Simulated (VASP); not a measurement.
# A VASP study of HfN2 (PBEsol): structure first, properties next, part 2 of 6

Wanted: the relaxed cell of HfN2 and its properties. The cell is invented: it takes the structure of a Materials Project entry for WN2 (space group 187 there), with some of its atoms replaced by other elements, volume scaled by an estimate. It may not be a known or stable phase.

VASP 6.6.1, plane waves and PAW; the level of theory is named at each step.

Still holding for the runs below: The k-mesh is coarse for a metal.

So far. Step 2 (Relaxing cell and atoms (PBEsol)): It ends with a largest force of 0.007 eV/Å and a pressure of -0.01 GPa.

## Step 3: Second relaxation

Level of this step: PBEsol; plane waves and PAW (Hf_pv, N); invented cell (VASP).

A relaxation keeps the plane waves of the cell it began with, so it is repeated from the new cell, on a basis made for it. The mesh changes with the cell too.

INCAR reads:

```
SYSTEM = HfN2
PREC = Accurate
ENCUT = 520
EDIFF = 1E-06
NELM = 100
ISMEAR = 0
SIGMA = 0.05
LREAL = .FALSE.
ALGO = Normal
GGA = PS
LORBIT = 11
LWAVE = .FALSE.
LCHARG = .FALSE.
IBRION = 2
NSW = 60
ISIF = 3
EDIFFG = -0.01
```

POSCAR reads:

```
HfN2
1.0
    3.1974344228     -0.0000001051      0.0000000000
   -1.5987178879      2.7690590463      0.0000000000
    0.0000000000      0.0000000000      3.7698323808
Hf N
1 2
Direct
    0.6666666700      0.3333333300      0.5000000000
    0.0000000000      0.0000000000      0.8130225613
    0.0000000000      0.0000000000      0.1869774387
```

KPOINTS reads:

```
Automatic mesh
0
Gamma
8 8 6
0 0 0
```

The projector-augmented-wave data sets are Hf_pv and N (PBE family, release 64).

On the command line:

```console
$ mpirun -np 1 vasp_std
```

The log of the run:

```text
[banner, memory and clock lines left out]
running    1 mpi-ranks, on    1 nodes
 distrk:  each k-point on    1 cores,    1 groups
 distr:  one band on    1 cores,    1 groups

 POSCAR found type information on POSCAR HfN
 POSCAR found :  2 types and       3 ions
 [... a notice as in an earlier step ...]

 LDA part: xc-table for (Slater+PW92), standard interpolation
 POSCAR, INCAR and KPOINTS ok, starting setup
 FFT: planning ... GRIDC
 FFT: planning ... GRID_SOFT
 FFT: planning ... GRID
 WAVECAR not read
 entering main loop
       N       E                     dE             d eps       ncg     rms          rms(c)
DAV:   1     0.642930354287E+02    0.64293E+02   -0.11395E+04  1128   0.139E+03
DAV:   2    -0.306032340028E+02   -0.94896E+02   -0.92657E+02  1404   0.292E+02
DAV:   3    -0.341122102828E+02   -0.35090E+01   -0.35025E+01  1540   0.516E+01
DAV:   4    -0.341345735436E+02   -0.22363E-01   -0.22361E-01  1318   0.459E+00
DAV:   5    -0.341349166900E+02   -0.34315E-03   -0.34311E-03  1570   0.485E-01    0.577E+01
DAV:   6    -0.304972346804E+02    0.36377E+01   -0.22635E+01  1342   0.274E+01    0.477E+01
DAV:   7    -0.303310007323E+02    0.16623E+00   -0.24379E+00  1348   0.101E+01    0.259E+01
DAV:   8    -0.302745071097E+02    0.56494E-01   -0.61301E-01  1458   0.507E+00    0.339E+00
DAV:   9    -0.302578980844E+02    0.16609E-01   -0.95698E-02  1366   0.221E+00    0.205E+00
DAV:  10    -0.302567642941E+02    0.11338E-02   -0.61443E-03  1450   0.555E-01    0.457E-01
DAV:  11    -0.302566693262E+02    0.94968E-04   -0.65296E-04  1396   0.184E-01    0.451E-01
DAV:  12    -0.302566767440E+02   -0.74178E-05   -0.10565E-04  1452   0.714E-02    0.581E-02
DAV:  13    -0.302566774938E+02   -0.74981E-06   -0.22893E-06  1322   0.137E-02
   1 F= -.30256677E+02 E0= -.30256039E+02  d E =-.302567E+02
 curvature:   0.00 expect dE= 0.000E+00 dE for cont linesearch  0.000E+00
 trial: gam= 0.00000 g(F)=  0.158E-02 g(S)=  0.476E-01 ort = 0.000E+00 (trialstep = 0.100E+01)
 search vector abs. value=  0.491E-01
 bond charge predicted
       N       E                     dE             d eps       ncg     rms          rms(c)
DAV:   1    -0.304027323645E+02   -0.14606E+00   -0.44356E+00  1156   0.194E+01    0.710E+00
DAV:   2    -0.302845053441E+02    0.11823E+00   -0.44774E-01  1336   0.480E+00    0.197E+00
DAV:   3    -0.302557339556E+02    0.28771E-01   -0.64601E-02  1360   0.196E+00    0.162E+00
DAV:   4    -0.302502392315E+02    0.54947E-02   -0.19606E-02  1366   0.115E+00    0.101E+00
DAV:   5    -0.302502542116E+02   -0.14980E-04   -0.35033E-04  1420   0.172E-01    0.944E-01
DAV:   6    -0.302501405330E+02    0.11368E-03   -0.38107E-04  1414   0.109E-01    0.165E-01
DAV:   7    -0.302501373929E+02    0.31401E-05   -0.31341E-05  1312   0.474E-02    0.975E-02
DAV:   8    -0.302501383030E+02   -0.91005E-06   -0.22659E-06   948   0.142E-02
   2 F= -.30250138E+02 E0= -.30249722E+02  d E =0.653919E-02
[...]
3 F= -.30267294E+02 E0= -.30266857E+02  d E =-.106166E-01
[...]
4 F= -.30267608E+02 E0= -.30267123E+02  d E =-.314077E-03
[...]
5 F= -.30267968E+02 E0= -.30267508E+02  d E =-.673985E-03
[...]
6 F= -.30267940E+02 E0= -.30267503E+02  d E =0.278894E-04
 trial-energy change:    0.000028  1 .order    0.000033   -0.000145    0.000211
 step:   0.3479(harm=  0.3315)  dis= 0.00074  next Energy=   -30.268000 (dE=-0.315E-04)
 bond charge predicted
       N       E                     dE             d eps       ncg     rms          rms(c)
DAV:   1    -0.302680037190E+02   -0.63503E-04   -0.85489E-03  1162   0.732E-01    0.110E-01
DAV:   2    -0.302680025496E+02    0.11694E-05   -0.11816E-04  1480   0.909E-02    0.514E-02
DAV:   3    -0.302679994334E+02    0.31162E-05   -0.79322E-06  1366   0.229E-02    0.224E-02
DAV:   4    -0.302679989924E+02    0.44095E-06   -0.17148E-06   674   0.119E-02
   7 F= -.30267999E+02 E0= -.30267551E+02  d E =-.309065E-04
 curvature:  -0.18 expect dE=-0.991E-07 dE for cont linesearch -0.120E-08
 trial: gam= 0.00787 g(F)=  0.361E-07 g(S)=  0.527E-06 ort =-0.114E-05 (trialstep = 0.720E+00)
 search vector abs. value=  0.557E-06
 reached required accuracy - stopping structural energy minimisation
```

It took 50 s on 1 MPI rank of Intel Xeon Platinum 8488C (Sapphire Rapids), shared host; peak memory 0.16 GiB.

OUTCAR, selected parts (step 3):

```text
  LATTYP: Found a hexagonal cell.
 ALAT       =     3.1974344228
 C/A-ratio  =     1.1790178882

The static configuration has the point symmetry D_3h.

 Found     40 irreducible k-points:

   k-points           NKPTS =     40   k-points in BZ     NKDIM =     40   number of bands    NBANDS=     14

   dimension x,y,z NGX =    24 NGY =   24 NGZ =   28
   dimension x,y,z NGXF=    48 NGYF=   48 NGZF=   56

   ENCUT  =  520.0 eV  38.22 Ry    6.18 a.u.   5.95  5.95  7.01*2*pi/ulx,y,z

   NELECT =      20.0000    total number of electrons

 E-fermi :   5.7977

 k-point     1 :       0.0000    0.0000    0.0000
  band No.  band energies     occupation
    ...
      6      -3.3161      2.00000
      7       0.6417      2.00000
      8       0.6417      2.00000
      9       5.3384      2.00000
     10       5.3384      2.00000
     11       6.2956      0.00000
     12       9.1078      0.00000
     13       9.7713      0.00000
     14       9.7713      0.00000

 k-point     2 :       0.1250    0.0000    0.0000
  band No.  band energies     occupation
    ...
      6      -3.1037      2.00000
      7       0.1454      2.00000
      8       0.7613      2.00000
      9       5.0972      2.00000
     10       5.3188      2.00000
     11       6.4104      0.00000
     12       8.5430      0.00000
     13       9.8882      0.00000
     14      11.1839      0.00000

  Total       -0.0036020     -0.0036020     -0.0026075      0.0000000      0.0000000      0.0000000
  in kB       -0.1695689     -0.1695689     -0.1227509      0.0000000      0.0000000      0.0000000
  external PRESSURE =      -0.1539629 kB  Pullay stress =       0.0000000 kB

  energy-cutoff  :      520.00
  volume of cell :       34.03
      direct lattice vectors                 reciprocal lattice vectors
     3.226795180 -0.000000114  0.000000000     0.309905019  0.178923848  0.000000000
    -1.613398280  2.794486200 -0.000000000     0.000000013  0.357847543  0.000000000
    -0.000000000 -0.000000000  3.774240886    -0.000000000  0.000000000  0.264953942

 POSITION                                       TOTAL-FORCE (eV/Angst)
 -----------------------------------------------------------------------------------
      1.61340      0.93150      1.88712        -0.000000     -0.000000      0.000000
     -0.00000     -0.00000      3.06395        -0.000000     -0.000000      0.000612
      1.61340      2.79449      0.71029         0.000000      0.000000     -0.000612
 -----------------------------------------------------------------------------------
    total drift:                               -0.000027      0.000016      0.000000

  FREE ENERGIE OF THE ION-ELECTRON SYSTEM (eV)
  ---------------------------------------------------
  free  energy   TOTEN  =       -30.2679989924 eV

  energy  without entropy=      -30.2671029364  energy(sigma->0) =      -30.26755096

 total charge
# of ion       s       p       d       tot
------------------------------------------
    1        0.331   6.648   1.664   8.644
    2        1.230   2.519   0.000   3.749
    3        1.230   2.519   0.000   3.749
--------------------------------------------------
tot          2.790  11.687   1.664  16.142

[... 2 parts as in an earlier step ...]

[... 7 further parts left out ...]
```

Relaxation path:

| step | energy less that of the first step (eV) | largest force (eV/Å) | pressure (GPa) | volume (Å³) |
| --- | --- | --- | --- | --- |
| 1 | 0.0000 | 0.1281 | 4.59 | 33.38 |
| 2 | 0.0065 | 0.0891 | -6.13 | 34.94 |
| 3 | -0.0106 | 0.0382 | -0.34 | 34.05 |
| 4 | -0.0109 | 0.0418 | 0.19 | 34.03 |
| 5 | -0.0113 | 0.0411 | -0.04 | 34.04 |
| 6 | -0.0113 | 0.0594 | 0.06 | 34.03 |
| 7 | -0.0113 | 0.0006 | -0.02 | 34.03 |

| conventional cell, symmetrised | before | after | change |
| --- | --- | --- | --- |
| a (Å) | 3.197 | 3.227 | +0.9 % |
| b (Å) | 3.197 | 3.227 | +0.9 % |
| c (Å) | 3.770 | 3.774 | +0.1 % |
| volume (Å³/atom) | 11.13 | 11.34 | +2.0 % |

The relaxed structure:

```cif
data_structure
_symmetry_space_group_name_H-M 'P 1'
_symmetry_Int_Tables_number 1
_cell_length_a 3.2268
_cell_length_b 3.2268
_cell_length_c 3.7742
_cell_angle_alpha 90.000
_cell_angle_beta 90.000
_cell_angle_gamma 120.000
_cell_volume 34.03
loop_
_atom_site_label
_atom_site_type_symbol
_atom_site_fract_x
_atom_site_fract_y
_atom_site_fract_z
_atom_site_occupancy
Hf1 Hf 0.66667 0.33333 0.50000 1
N2 N 0.00000 0.00000 0.81181 1
N3 N 0.00000 0.00000 0.18819 1
```

This step gave:

```
irreducible k-points            : 40
free energy (TOTEN)             : -30.27 eV
energy at zero smearing         : -30.27 eV
Fermi energy                    : 5.798 eV
pressure                        : -0.01540 GPa
SCF cycles over all ionic steps : 48
```

It ends with a largest force of 0.001 eV/Å and a pressure of -0.02 GPa.

## Step 4: Single point with fields (PBEsol)

A single point on the relaxed cell gives a clean self-consistent state, with density, ELF and potential written out.

Changes to INCAR since step 3:

```diff
@@ -12,6 +12,5 @@
 LWAVE = .FALSE.
-LCHARG = .FALSE.
-IBRION = 2
-NSW = 60
-ISIF = 3
-EDIFFG = -0.01
+LCHARG = .TRUE.
+ISIF = 2
+LELF = .TRUE.
+LVHAR = .TRUE.
```

POSCAR reads:

```
HfN2
1.0
    3.2267951798     -0.0000001142      0.0000000000
   -1.6133982797      2.7944862001      0.0000000000
    0.0000000000      0.0000000000      3.7742408865
Hf N
1 2
Direct
    0.6666666700      0.3333333300      0.5000000000
    0.0000000000      0.0000000000      0.8118065567
    0.0000000000      0.0000000000      0.1881934433
```

KPOINTS is that of step 3.

On the command line:

```console
$ mpirun -np 1 vasp_std
```

The log of the run:

```text
[... set-up lines as in an earlier step ...]
 entering main loop
       N       E                     dE             d eps       ncg     rms          rms(c)
DAV:   1     0.641704250778E+02    0.64170E+02   -0.11191E+04  1120   0.138E+03
DAV:   2    -0.307115802253E+02   -0.94882E+02   -0.92441E+02  1390   0.294E+02
DAV:   3    -0.341570735734E+02   -0.34455E+01   -0.34387E+01  1516   0.521E+01
DAV:   4    -0.341819029824E+02   -0.24829E-01   -0.24820E-01  1372   0.479E+00
DAV:   5    -0.341822613671E+02   -0.35838E-03   -0.35834E-03  1522   0.502E-01    0.556E+01
DAV:   6    -0.305025581811E+02    0.36797E+01   -0.22908E+01  1366   0.273E+01    0.464E+01
DAV:   7    -0.303374458379E+02    0.16511E+00   -0.23464E+00  1360   0.994E+00    0.259E+01
DAV:   8    -0.302866352514E+02    0.50811E-01   -0.59491E-01  1464   0.504E+00    0.355E+00
DAV:   9    -0.302694309447E+02    0.17204E-01   -0.97379E-02  1366   0.223E+00    0.197E+00
DAV:  10    -0.302686638965E+02    0.76705E-03   -0.60425E-03  1420   0.563E-01    0.249E-01
DAV:  11    -0.302686046624E+02    0.59234E-04   -0.51982E-04  1444   0.175E-01    0.453E-01
DAV:  12    -0.302686153443E+02   -0.10682E-04   -0.12181E-04  1436   0.743E-02    0.664E-02
DAV:  13    -0.302686156588E+02   -0.31449E-06   -0.26177E-06  1328   0.144E-02
   1 F= -.30268616E+02 E0= -.30268168E+02  d E =-.895626E-03
```

Wall time 10 s (1 MPI rank); peak memory 0.15 GiB.

Parts of OUTCAR (step 4):

```text
  LATTYP: Found a hexagonal cell.
 ALAT       =     3.2267951798
 C/A-ratio  =     1.1696561685

The static configuration has the point symmetry D_3h.

 Found     40 irreducible k-points:

   ENCUT  =  520.0 eV  38.22 Ry    6.18 a.u.   6.00  6.00  7.02*2*pi/ulx,y,z

   NELECT =      20.0000    total number of electrons

 E-fermi :   5.7975

 k-point     1 :       0.0000    0.0000    0.0000
  band No.  band energies     occupation
    ...
      6      -3.3162      2.00000
      7       0.6415      2.00000
      8       0.6415      2.00000
      9       5.3381      2.00000
     10       5.3381      2.00000
     11       6.2950      0.00000
     12       9.1078      0.00000
     13       9.7711      0.00000
     14       9.7711      0.00000

 k-point     2 :       0.1250   -0.0000    0.0000
  band No.  band energies     occupation
    ...
      6      -3.1039      2.00000
      7       0.1451      2.00000
      8       0.7610      2.00000
      9       5.0969      2.00000
     10       5.3185      2.00000
     11       6.4099      0.00000
     12       8.5428      0.00000
     13       9.8880      0.00000
     14      11.1838      0.00000

  Total        0.0051287      0.0051287     -0.0028190     -0.0000000      0.0000000     -0.0000000
  in kB        0.2414423      0.2414422     -0.1327083     -0.0000001      0.0000000     -0.0000000
  external PRESSURE =       0.1167254 kB  Pullay stress =       0.0000000 kB

  energy-cutoff  :      520.00
  volume of cell :       34.03
      direct lattice vectors                 reciprocal lattice vectors
     3.226795180 -0.000000114  0.000000000     0.309905019  0.178923848  0.000000000
    -1.613398280  2.794486200  0.000000000     0.000000013  0.357847543  0.000000000
     0.000000000  0.000000000  3.774240886     0.000000000  0.000000000  0.264953942

 POSITION                                       TOTAL-FORCE (eV/Angst)
 -----------------------------------------------------------------------------------
      1.61340      0.93150      1.88712        -0.000000      0.000000      0.000000
      0.00000      0.00000      3.06395         0.000000     -0.000000      0.001328
      0.00000      0.00000      0.71029         0.000000     -0.000000     -0.001328
 -----------------------------------------------------------------------------------
    total drift:                               -0.000027      0.000016      0.000000

  FREE ENERGIE OF THE ION-ELECTRON SYSTEM (eV)
  ---------------------------------------------------
  free  energy   TOTEN  =       -30.2686156588 eV

  energy  without entropy=      -30.2677200325  energy(sigma->0) =      -30.26816785

 total charge
# of ion       s       p       d       tot
------------------------------------------
    1        0.331   6.648   1.664   8.644
    2        1.229   2.520   0.000   3.749
    3        1.229   2.520   0.000   3.749
--------------------------------------------------
tot          2.790  11.688   1.664  16.142

[... 3 parts as in an earlier step ...]

[... 7 further parts left out ...]
```

This step gave:

| Property | Result |
| --- | --- |
| SCF cycles | 13 |
| pressure | 0.01167 GPa |

Valence electrons inside each PAW sphere by angular momentum. Sphere charges, by row:

| atom | s (e) | p (e) | d (e) | tot (e) |
| --- | --- | --- | --- | --- |
| Hf1 | 0.331 | 6.648 | 1.664 | 8.644 |
| N2 | 1.229 | 2.52 | 0 | 3.749 |
| N3 | 1.229 | 2.52 | 0 | 3.749 |

ELF in the ac plane at fractional y = 0.000, with atoms of N within 0.2 Å of it. It is the smooth field of the valence electrons, not physical close to the nuclei.

Values, 16 rows by 14 columns, each cell a mean:
```
0.71 0.70 0.64 0.50 0.33 0.16 0.06 0.04 0.07 0.19 0.36 0.53 0.66 0.70
0.30 0.51 0.70 0.71 0.57 0.31 0.11 0.06 0.12 0.37 0.61 0.72 0.69 0.46
0.13 0.44 0.77 0.83 0.72 0.40 0.14 0.07 0.16 0.48 0.76 0.83 0.74 0.38
0.35 0.61 0.83 0.86 0.72 0.36 0.13 0.08 0.14 0.44 0.76 0.86 0.81 0.56
0.65 0.75 0.84 0.80 0.55 0.24 0.13 0.11 0.13 0.29 0.61 0.81 0.83 0.73
0.66 0.68 0.67 0.53 0.29 0.17 0.18 0.20 0.18 0.18 0.33 0.56 0.68 0.68
0.33 0.33 0.30 0.21 0.14 0.17 0.26 0.30 0.25 0.16 0.15 0.23 0.31 0.33
0.13 0.13 0.13 0.11 0.11 0.18 0.29 0.34 0.28 0.16 0.10 0.11 0.13 0.13
0.29 0.29 0.26 0.19 0.13 0.18 0.27 0.31 0.26 0.16 0.14 0.21 0.27 0.29
0.61 0.63 0.61 0.47 0.26 0.17 0.20 0.22 0.19 0.17 0.29 0.50 0.62 0.63
0.69 0.76 0.82 0.76 0.50 0.21 0.13 0.12 0.14 0.26 0.56 0.78 0.82 0.74
0.41 0.64 0.84 0.86 0.71 0.34 0.13 0.08 0.14 0.42 0.75 0.86 0.82 0.60
0.14 0.46 0.78 0.84 0.73 0.40 0.14 0.08 0.16 0.49 0.76 0.84 0.75 0.39
0.26 0.48 0.71 0.73 0.60 0.32 0.11 0.06 0.13 0.39 0.64 0.74 0.69 0.44
0.65 0.67 0.65 0.54 0.36 0.18 0.07 0.04 0.08 0.22 0.40 0.56 0.66 0.67
0.84 0.76 0.59 0.39 0.22 0.10 0.04 0.03 0.05 0.12 0.25 0.42 0.62 0.79
```
Columns run along a (3.2 Å), rows up along c (3.8 Å). Atoms in or near the plane, at fractional coordinates: N at (0.00, 0.81), N at (0.00, 0.19).

Electrostatic potential energy in the ac plane at fractional y = 0.000, with atoms of N within 0.2 Å of it. With pseudopotentials it is smooth inside the atoms' cores, unlike the true potential.

Ten even steps from '0' (-53 eV) to '9' (2 eV):
```
23689999999999863
00179999999999710
31058999999998501
31058999999998501
00169999889999610
12689988888899862
78899887777889988
99998877777788999
99998877777788999
99998877777788999
99998877777788999
78899887777889988
12689988888899862
00169999889999610
31058999999998501
31058999999998501
00179999999999710
23689999999999863
67889999999999887
```
Columns run along a (3.2 Å; values clipped at the 3rd and 97th percentile), rows up along c (3.8 Å). Atoms in or near the plane, at fractional coordinates: N at (0.00, 0.81), N at (0.00, 0.19).

Valence density in the ac plane at fractional y = 0.000, with atoms of N within 0.2 Å of it. It is the smooth field of the valence electrons, not physical close to the nuclei.

Ten even steps from '0' (0.1 e/Å³) to '9' (3.8 e/Å³):
```
65321000000001235
77531000000001357
89742000000002479
99842100000012489
88632100000012368
55421000000001245
22211000000001122
11100000110000011
00000001111000000
00000001111000000
11100000110000011
22211000000001122
55421000000001245
88632100000012368
99842100000012489
89742000000002479
77531000000001357
65321000000001235
54310000000000134
```
Columns run along a (3.2 Å), rows up along c (3.8 Å). Atoms in or near the plane, at fractional coordinates: N at (0.00, 0.81), N at (0.00, 0.19).

In this run the pressure is 0.01 GPa, small enough to go on.

## Rerun: the electronic cycle stopped too early and LASPH was left off

The electronic cycle of the run in step 4 ended like this:

```text
DAV:  11    -0.302686046624E+02    0.59234E-04   -0.51982E-04  1444   0.175E-01    0.453E-01
DAV:  12    -0.302686153443E+02   -0.10682E-04   -0.12181E-04  1436   0.743E-02    0.664E-02
DAV:  13    -0.302686156588E+02   -0.31449E-06   -0.26177E-06  1328   0.144E-02
```

It met EDIFF = 1e-06 eV while the density's residual, rms(c) in the last column, was still 0.0066. EDIFF only tests the change in energy from one step to the next, and that can pause while the density is still moving.

The input of the same run doesn't set LASPH, which is off by default. Inside the PAW spheres, exchange and correlation then miss part of what the density's non-spherical shape contributes. That usually matters most for d and f shells, such as those of Hf, and VASP doesn't warn of it.

The rerun has a tighter EDIFF and turns LASPH on. Its thresholds are tighter too, and the first input is also run with tightened thresholds, to tell their effect from the setting's. Changes to INCAR:

```diff
-EDIFF = 1E-06
+EDIFF = 1E-09
-NELM = 100
+NELM = 300
+LASPH = .TRUE.
```

Started by `mpirun -np 2 vasp_std`, it ends with:

```text
DAV:  15    -0.302770631597E+02   -0.21359E-07   -0.32888E-07  1414   0.345E-03    0.227E-03
DAV:  16    -0.302770631641E+02   -0.43676E-08   -0.95266E-09  1372   0.804E-04    0.522E-04
DAV:  17    -0.302770631634E+02    0.71600E-09   -0.33756E-09  1046   0.362E-04
   1 F= -.30277063E+02 E0= -.30276623E+02  d E =-.880905E-03
```

The runs of the test:

| run | EDIFF (eV) | last rms(c) | LASPH | pressure (GPa) | largest force (eV/Å) | wall time |
| --- | --- | --- | --- | --- | --- | --- |
| first run | 1e-06 | 6.6e-03 | off | 0.01 | 0.001 | 10 s |
| tighter thresholds | 1e-08 | 2.5e-04 | off | 0.01 | 0.002 | 9.4 s |
| test | 1e-08 | 2.3e-04 | on | 0.01 | 0.024 | 12 s |
| rerun | 1e-09 | 5.2e-05 | on | 0.01 | 0.024 | 14 s |

The last two rows agree within 0.01 GPa and 0.001 eV/Å, so these results are converged in these settings to about that. The first run was on 1 MPI rank of Intel Xeon Platinum 8488C (Sapphire Rapids), shared host. The new runs used another build of VASP 6.6.1, on 2 MPI ranks of AMD EPYC (Zen 4) in a virtual machine, shared host.

The largest force goes from 0.001 to 0.024 eV/Å. Single force components change by up to 0.025 eV/Å. The new values replace the first ones. The other numbers above are still those of the first settings.

[end of part 2 of 6]

[Lines on the potential files, build, host, timing and source positions are cut from VASP's logs without a mark.]

[Logs are printed without paths, hosts, clocks, repeated set-up lines and the standing remarks that a program may print on its own settings, such as how far it seeks lower states.]

[Hosts, paths, dates, database ids (printed as entryN), source tags and the programs' standing remarks are cut or masked in the printed files.]

[In band tables of VASP the shares of atoms and orbitals are scaled to a sum of 1 inside the atoms' spheres.]
